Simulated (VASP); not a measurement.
Here is a VASP 6.6.1 calculation.

INCAR

```
  PREC = Accurate
  ENCUT = 520
  EDIFF = 1E-7
  ISMEAR = 1
  SIGMA = 0.1
  LREAL = F
  LASPH = T
  NELM = 120
  ALGO = Normal
  ISIF = 3
  LWAVE = F
  LCHARG = F
  IBRION = 2
  NSW = 90
  EDIFFG = -0.01
  LATTICE_CONSTRAINTS = .FALSE. .FALSE. .TRUE.
  KPAR = 2
```

KPOINTS

```
Automatic mesh
0
Gamma
  19 19 5
```

Contents of POSCAR:

```
Re
1.0
    2.7416449600      0.0000000000      0.0000000000
   -1.3708224800      2.3743341700      0.0000000000
    0.0000000000      0.0000000000     17.6816232700
Re
8
Direct
    0.0000000000      0.0000000000      0.0000000000
    0.3333330000      0.6666670000      0.1250000000
    0.0000000000      0.0000000000      0.2500000000
    0.3333330000      0.6666670000      0.3750000000
    0.6666670000      0.3333330000      0.5000000000
    0.3333330000      0.6666670000      0.6250000000
    0.6666670000      0.3333330000      0.7500000000
    0.3333330000      0.6666670000      0.8750000000
```

Potentials or basis: VASP PAW LDA potentials, release 64 (Re).

The run is started by

```bash
$ cat potpaw_LDA.64/Re/POTCAR > POTCAR
$ mpirun -np 2 vasp_std > vasp.out
```

Task: What does it give for the relaxed volume?

Result: 14.38 Å³/atom.

Task: Estimate the relaxed cell.

Result: a = 2.742 Å, b = 2.742 Å, c = 17.670 Å, α = 90.00°, β = 90.00°, γ = 120.00°.

Final structure:
```
Re
1.0
     2.74164    0.00000    0.00000
    -1.37082    2.37433    0.00000
     0.00000    0.00000   17.66978
Re
8
Direct
  0.00000 0.00000 0.00005
  0.33333 0.66667 0.12500
  0.00000 0.00000 0.24995
  0.33333 0.66667 0.37500
  0.66667 0.33333 0.50005
  0.33333 0.66667 0.62500
  0.66667 0.33333 0.74995
  0.33333 0.66667 0.87500
```

 The run has no spin-orbit coupling, so splittings on Re are missing.

The LDA cell relaxation behind this (8 atoms in its input) took 48 min on 2 MPI ranks of Intel Xeon Platinum 8488C (Sapphire Rapids). The host was shared, so the time is rough.

A second look at the settings:

The output of the VASP run above holds a warning:

```
Your highest band is occupied at some k-points! Unless you are
performing a calculation for an insulator or semiconductor, without
unoccupied bands, you have included TOO FEW BANDS!! Please increase
the parameter NBANDS in file INCAR to ensure that the highest band
is unoccupied at all k-points. It is always recommended to include
a few unoccupied bands to accelerate the convergence of
molecular-dynamics runs (even for insulators or semiconductors),
since the presence of unoccupied bands improves wavefunction
prediction and helps to suppress 'band-crossings'.
```

With 33 bands the highest one wasn't always empty. A run without an empty band can't tell whether further states should be occupied, and if they should, its results are off.

So the calculation was run again with this line in the INCAR, all else as before:

```
NBANDS = 47
```

The warning no longer appears.

|  | first run | second run |
| --- | --- | --- |
| relaxed volume per atom (Å³) | 14.38 | 14.38 |
| relaxed length of the third cell vector (Å) | 17.670 | 17.669 |

Here the values hardly move, which could only be known by checking. Both runs hold part of the cell fixed (LATTICE_CONSTRAINTS).

Both runs used VASP 6.6.1, the later one in a build with local bug fixes. The second took 27 min on one core of an Intel Xeon 6975P-C, on a shared host.
